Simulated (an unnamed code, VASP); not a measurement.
# AlAs in two plane-wave programs, part 2 of 2

Aim: how closely do two programs agree when they are given the same cell, functional and k mesh? The cell is taken from a series of runs on this material, whose earlier steps may have relaxed, scaled, displaced or heated it; both programs get it as it stands.

VASP 6.6.1 and the unnamed code.

So far: The structure; VASP: dielectric response, PBEsol.

**3. The unnamed code: dielectric response, PBEsol**

Level of this step: the unnamed code beside VASP: Kohn-Sham DFT, plane waves, PBEsol (unnamed code).

The unnamed code runs on its PAW soft_1 files.

The same cell, functional and mesh now go to the unnamed code, which takes its cutoff from its data sets.

input.yaml

```yaml
crystal:
  lattice:
    - [0.0, 2.8372273276, 2.8372273276]
    - [2.8372273276, 0.0, 2.8372273276]
    - [2.8372273276, 2.8372273276, 0.0]
  atoms:
    - { symbol: Al, position: [0.0, 0.0, 0.0] }
    - { symbol: As, position: [0.25, 0.25, 0.25] }
kpoints:
  mp_grid: { grid: [7, 7, 7] }
scf:
  occupations: { method: fixed }
hamiltonian:
  xc: pbesol
  pseudopotentials: { kind: paw, paw: { folder: soft_1 }, xc_functional: pbe }
dielectric: {}
```

On the command line:

```sh
$ dft run input.yaml --threads 4 --pin off --max-ram 8192MiB --backend cpu --events-out ev --progress --plain --runs-dir out
```

Numbers of over 12 decimals in the logs are rounded to 6 here.

The log of the run:

```text
Engine: dft, x86_64-unknown-linux-gnu
Pseudopotentials: kind: paw
Pseudopotential: Al, paw, valence charge 3, recommended cutoff 420 eV (normal), soft_1/Al.paw
Pseudopotential: As, paw, valence charge 15, recommended cutoff 420 eV (normal), soft_1/As.paw
Functional definition: PBEsol
  exchange = pbesol_x
  correlation = pbesol_c
Crystal: 2 atoms, lattice volume = 45.679 Å³
Basis set: ecut = 420 eV, 893 PW (Γ), exchange–correlation on 54×54×54 points (8 copies of the dense FFT grid, shifted against one another)
Bands: 13, of which v1, the nominal top of the filled ones, is band 9 counted from 1 (8 counted from 0)
Symmetry: 24 space group operations
k-points: 64 of 343 (irreducible under 4 space group operations, time reversal used)
Non-local potential: Al, projectors of the file, l = 0: 2, l = 1: 2, l = 2: 1
Non-local potential: As, projectors of the file, l = 0: 2, l = 1: 2, l = 2: 3, l = 3: 1
PAW form: soft (Blöchl's): semilocal exchange-correlation on the pseudo side does not see the compensation charge
PAW frozen core: Al, regenerated for the run's functional, and the local potential with it (the file was generated under x = pbe(κ = 0.804, μ = 0.219515), c = pbe(β = 0.066725))
PAW frozen core: As, regenerated for the run's functional, and the local potential with it (the file was generated under x = pbe(κ = 0.804, μ = 0.219515), c = pbe(β = 0.066725))
PAW one-centre angular grid: Al, 110 points (default); XC on 64 Gauss nodes
PAW one-centre angular grid: As, 590 points (default); XC on 64 Gauss nodes
Initial density: superposition of atomic densities (chi_scale 0.1, normalization cell, long waves kept (reshape's long-wave potential 0.00 eV rms))
Initial wavefunctions: pseudopotential atomic-orbital guess
Functional: x = pbesol(κ = 0.804, μ = 0.123457), c = pbesol(β = 0.046)
SCF iter   1: F=—  HF=-5338.628277 eV  |F-HF|=—  |Δ(HF+E_count)|=         —  Δρ=3.63e-2  dr2=6.71e-1  ethr=3.10e-3  ⟨swp⟩=4.5  Hψ=4252  notcnv=0  defer=107
preconditioner: auto → none  [insulator: Δε(μ)=1.890 eV  Ē_g=10.045 eV  n_scr=14 (ndim 8)  ℏωp=15.5 eV  f_vac=0.000  ε∞_Penn≈3.4]
SCF iter   2: F=—  HF=-5338.468219 eV  |F-HF|=—  |Δ(HF+E_count)|=   1.60e-1  Δρ=1.61e-2  dr2=8.59e-2  ethr=3.10e-3  ⟨swp⟩=2.1  Hψ=1509  notcnv=0  defer=108
SCF iter   3: F=—  HF=-5338.449849 eV  |F-HF|=—  |Δ(HF+E_count)|=   1.84e-2  Δρ=3.99e-3  dr2=8.05e-3  ethr=4.77e-4  ⟨swp⟩=3.0  Hψ=1552  notcnv=0  defer=112
SCF iter   4: F=—  HF=-5338.446756 eV  |F-HF|=—  |Δ(HF+E_count)|=   3.09e-3  Δρ=7.87e-4  dr2=1.51e-4  ethr=4.47e-5  ⟨swp⟩=2.0  Hψ=1544  notcnv=0  defer=120
SCF iter   5: F=—  HF=-5338.446750 eV  |F-HF|=—  |Δ(HF+E_count)|=   6.48e-6  Δρ=1.73e-4  dr2=5.16e-6  ethr=8.38e-7  ⟨swp⟩=3.0  Hψ=1221  notcnv=0  defer=120
SCF iter   6: F=—  HF=-5338.446752 eV  |F-HF|=—  |Δ(HF+E_count)|=   2.46e-6  Δρ=1.94e-5  dr2=7.09e-8  ethr=2.87e-8  ⟨swp⟩=2.6  Hψ=1039  notcnv=0
SCF iter   7: F=—  HF=-5338.446752 eV  |F-HF|=—  |Δ(HF+E_count)|=   1.12e-7  Δρ=1.03e-6  dr2=4.96e-10  ethr=3.94e-10  ⟨swp⟩=2.0  Hψ=1398  notcnv=0
SCF iter   8: F=-5338.446752 eV  HF=-5338.446752 eV  |F-HF|=9.09e-13  |Δ(HF+E_count)|=  1.18e-11  Δρ=9.71e-8  dr2=2.69e-12  ethr=1.00e-12  ⟨swp⟩=4.0  Hψ=3412  notcnv=0
SCF 1 converged in 8 iterations: F = -5338.446752 eV  dr2 = 2.69e-12
  greatest PAW one-centre occupation: 0.999 electrons in one spin orbital (limit 2), on the As atom at site 1 (counted from 0), in its partial waves of l = 2
NSCF: frozen V_eff on 6 k-points
DFPT response loops at Γ: preconditioner auto → none (the input reference at scf.mixing.eps_inf says where Resta's filter doesn't serve); β = 0.50; Broyden in place of MSR1
── the response to a field inside a basis, on 10×10×10 k-points: an SCF that follows is theirs, and a resumed run solves both again ──
Bands: 10, of which v1, the nominal top of the filled ones, is band 9 counted from 1 (8 counted from 0)
k-points: 110
Initial density: handed on by an earlier stage of this run
Initial wavefunctions: pseudopotential atomic-orbital guess (no wavefunctions were taken with the density)
Eigensolver: Dense (110 Hₖ)
SCF iter   1: F=—  HF=-5338.450043 eV  |F-HF|=—  |Δ(HF+E_count)|=         —  Δρ=1.59e-4  dr2=1.64e-5  ethr=1.00e-1
preconditioner: auto → none  [insulator: Δε(μ)=1.470 eV  Ē_g=7.625 eV  n_scr=14 (ndim 8)  ℏωp=15.5 eV  f_vac=0.001  ε∞_Penn≈5.2]
SCF iter   2: F=—  HF=-5338.450039 eV  |F-HF|=—  |Δ(HF+E_count)|=   3.50e-6  Δρ=6.16e-5  dr2=1.37e-6  ethr=9.11e-8
SCF iter   3: F=—  HF=-5338.450040 eV  |F-HF|=—  |Δ(HF+E_count)|=   1.05e-7  Δρ=2.26e-5  dr2=2.11e-7  ethr=7.60e-9
SCF iter   4: F=-5338.450040 eV  HF=-5338.450040 eV  |F-HF|=1.18e-9  |Δ(HF+E_count)|=   5.62e-8  Δρ=2.48e-6  dr2=1.91e-9  ethr=1.17e-9
SCF 1 converged in 4 iterations: F = -5338.450040 eV  dr2 = 1.91e-9
DFPT response loops at Γ: mixed as the last ones told, above
SCF converged after 8 iterations
Free energy (F): -5338.446752 eV
Harris-Foulkes:  -5338.446752 eV  (|F-HF|=9.09e-13)
Internal energy: -5338.446752 eV  (E = F + TS)
E sigma→0 (E₀):  -5338.446752 eV
Fermi energy:    5.940632 eV
--- Per-component energies (eV) ---
  E_band       = -274.415091
  E_kinetic    = 120.671382
  E_local      = -2386.936771  (includes V_loc(G=0)·N_el)
  E_nonlocal   = -381.807963
  E_hartree    = 1296.865747
  E_xc         = -107.331162
  E_vxc        = -103.040260  (∫ρ·V_xc dr)
  E_paw        = -2428.061925  (= ΣΔE_a)
  E_vpaw       = -117.033046  (= ΣTr[D̂ρ^β])
  E_aug_tail   = -0.000007  (compensation charges beyond the density's cutoff)
  E_ewald      = -1452.831622
  E_core_change = 0.985569  (= ΣΔE_core)
  E_smearing   = -0.000000  (= −TS)
  E_closure    = -0.000000  (closes the sum)
  Σ components = -5338.446752   (vs F -5338.446752, Δ=0.00e0)
--- Band table (eV; the first three rows and the last of 64) ---
  k-point 0: bands = [... 5 lower, -5.9048, 5.9406, 5.9406, 5.9406, 7.8494, 10.2016, 10.2016, 10.2016]
  k-point 1: bands = [... 5 lower, -5.7080, 4.2125, 5.7392, 5.7392, 8.6657, 10.5477, 10.5477, 10.7564]
  k-point 2: bands = [... 5 lower, -5.1795, 2.0491, 5.3815, 5.3815, 8.3576, 10.8152, 10.8152, 12.7813]
  k-point 63: bands = [... 5 lower, -4.3323, 1.1126, 2.6864, 4.7705, 8.9255, 12.1058, 12.3368, 12.6815]
--- Dielectric response (ions clamped): 3 representative field directions + reference, inside a basis on a mesh of 1000 k-points (Σ response iterations 12) ---
  ε∞ (high-frequency dielectric tensor):
        9.509219     0.000000     0.000000
        0.000000     9.509219     0.000000
        0.000000     0.000000     9.509219
  Born effective charges Z* (e; rows j = field, columns β = displacement):
    site 0:
         2.15636   -0.00000   -0.00000
         0.00000    2.15636    0.00000
         0.00000    0.00000    2.15636
    site 1:
        -2.15636    0.00000    0.00000
        -0.00000   -2.15636   -0.00000
        -0.00000   -0.00000   -2.15636
  Z* charge neutrality: 2.587e-4 e pre-enforcement
  solved inside a basis spanned on kpoints, on 10×10×10 k-points transformed towards the longest dipole: ε∞ is read to err by 2.6e-2, Z* by 1.6e-2 e (field_mesh: kpoints solves on kpoints); Z* is corrected for what the basis lacks
```

Wall time 29 s (4 threads of Intel Xeon at 2.50GHz (Skylake/Cascade Lake), shared host); peak memory 0.54 GiB.

**4. Differences**

Known differences besides the potentials themselves: fixed occupations in the unnamed code, narrow Gaussian smearing in VASP; VASP's response is taken on the typed mesh, the unnamed code refines its own for the field response alone; the data sets hold 18 valence electrons in the unnamed code (on its PAW soft_1 files) and 8 in VASP; the cutoff is 420 eV in the unnamed code and 400 eV in VASP; the unnamed code makes its cores anew for this functional, VASP keeps those of its PBE data sets. Total energies have different zeros and are not compared.

Both answers:

```csv
quantity,unnamed code,VASP,difference
ε∞ xx,9.51,10.53,-9.73 %
ε∞ yy,9.51,10.53,-9.73 %
ε∞ zz,9.51,10.53,-9.73 %
```

**5. Results**

```json
{"difference in ε∞ xx (dielectric response, PBEsol)": "-9.7 %"}
```

What this shows: The difference in ε∞ xx is -9.7 % (dielectric response, PBEsol), beyond the 5 % picked in this series as the mark of a large difference. The data sets hold unlike numbers of valence electrons (18 in the unnamed code and 8 in VASP), so part of the differences may come from the potentials. What causes the difference of the dielectric response, PBEsol pair stays open here. Such differences can come from data sets, numerical settings and the points named under the comparisons, not from the functional's error against experiment.

**Correction: too coarse a k mesh for the dielectric tensor**

The run discussed here is shown in an earlier part, not in this one.

The dielectric tensor of VASP's dielectric run of AlAs at PBEsol comes from a 7×7×7 mesh. It converges far more slowly with the k mesh than the energy does, because the transitions with the least energy weigh most and often lie in a small part of the zone. VASP doesn't warn of that, so only denser meshes can show it.

The rerun has a denser mesh.

KPOINTS:

```
Automatic mesh
0
Gamma
14 14 14
0 0 0
```

Before and after:

| run | k mesh | ε∞ xx |
| --- | --- | --- |
| first run | 7×7×7 | 10.534 |
| the same again | 7×7×7 | 10.534 |
| test | 11×11×11 | 9.615 |
| rerun | 14×14×14 | 9.534 |

The last two rows agree within 0.082 in ε∞, so these results are converged in this setting to about that. The first run was on 2 MPI ranks of AMD EPYC 9R45 (Zen 5), shared host. The new runs used another build of VASP 6.6.1, on 2 MPI ranks of AMD EPYC (Zen 3) in a virtual machine, shared host.

ε∞ xx goes from 10.534 to 9.534 (-9.5 %). The new values replace the first ones. The other numbers above are still those of the first settings.

Beside the unnamed code, whose run is unchanged and keeps its own mesh (differences are the unnamed code less VASP):

| quantity | unnamed code | VASP, first | VASP, rerun | difference, first | difference, rerun |
| --- | --- | --- | --- | --- | --- |
| ε∞ xx | 9.509 | 10.534 | 9.534 | -1.025 | -0.025 |

The rerun lies closer to the unnamed code, so VASP's set-up was at least part of the first difference there.

[Lines on the potential files, build, host, timing and source positions are cut from VASP's logs without a mark.]

[Logs are printed without paths, hosts, clocks, repeated set-up lines and the standing remarks that a program may print on its own settings, such as how far it seeks lower states.]

[Hosts, paths, dates, database ids (printed as entryN), source tags and the programs' standing remarks are cut or masked in the printed files.]

[VASP runs that did not converge can be left out without a line of their own.]
